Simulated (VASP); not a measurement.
Input of a VASP 6.6.1 run:

File INCAR:

```
ALGO = Normal
EDIFF = 1E-7
ENCUT = 300
GGA = PS
ISIF = 2
ISMEAR = -1
LASPH = True
LCHARG = False
LEFG = True
LREAL = False
LWAVE = False
NELM = 60
PREC = Accurate
SIGMA = 0.02
```

The input KPOINTS:

```
k-points
0
Gamma
  6 6 5
```

The input POSCAR:

```
SnO
1.0
    3.7986000000      0.0000000000      0.0000000000
    0.0000000000      3.7986000000      0.0000000000
    0.0000000000      0.0000000000      4.8408000000
Sn O
2 2
Direct
    0.5000000000      0.0000000000      0.2369000000
    0.0000000000      0.5000000000      0.7631000000
    0.0000000000      0.0000000000      0.0000000000
    0.5000000000      0.5000000000      0.0000000000
```

Potentials or basis: VASP PAW PBE potentials, recommended.

Command:

```sh
$ cat potpaw_PBE.64/Sn_d/POTCAR potpaw_PBE.64/O/POTCAR > POTCAR
$ mpirun -np 1 vasp_std > vasp.out
```

Problem. Estimate the largest force.

Solution. 0.263 eV/Å.

Problem. What does it give for the band gap on the k mesh?

Solution. 0.03 eV, indirect (least direct gap 1.91 eV).

Forces on the atoms (eV/Å):
```
Sn   0.000  0.000  0.263
Sn   0.000  0.000 -0.263
O    0.000  0.000  0.000
O    0.000  0.000  0.000
```

Caveat: the PAW data sets were made with another functional, which shifts forces and pressure a little; spin-orbit coupling is left out, which moves the levels of the heavy elements; an odd mesh through Γ misses points on the zone boundary, where band edges often lie.

Run time: the VASP run behind this (4 atoms in its input) took 14 s of wall time on one MPI rank of AMD EPYC 9R45 (Zen 5). The host was shared, so the time is rough.

A closer look at the VASP input:

A setting needs another look in the VASP run above. ENCUT = 300 eV lies below the default cutoff (ENMAX) of the O potential. An incomplete basis shows most in the stress, where it acts as a false pressure (Pulay stress), and so also in a relaxed cell. The usual choice for stresses is about 1.3 times the largest ENMAX.

The run was repeated with this line in the INCAR, and nothing else changed:

```
ENCUT = 520
```

|  | first run | second run |
| --- | --- | --- |
| pressure (GPa) | -21.09 | 0.80 |
| largest force on an atom (eV/Å) | 0.263 | 0.295 |

With the change the pressure rises by 21.89 GPa and the largest force rises by 0.032 eV/Å. As far as this setting goes, the second run's values are the better ones. The other settings and the input cell are as before, and weren't tested.

Both runs used VASP 6.6.1, the later one in a build with local bug fixes that don't change this comparison. The second took 27 s on one core of an Intel Xeon 6975P-C, on a shared host.
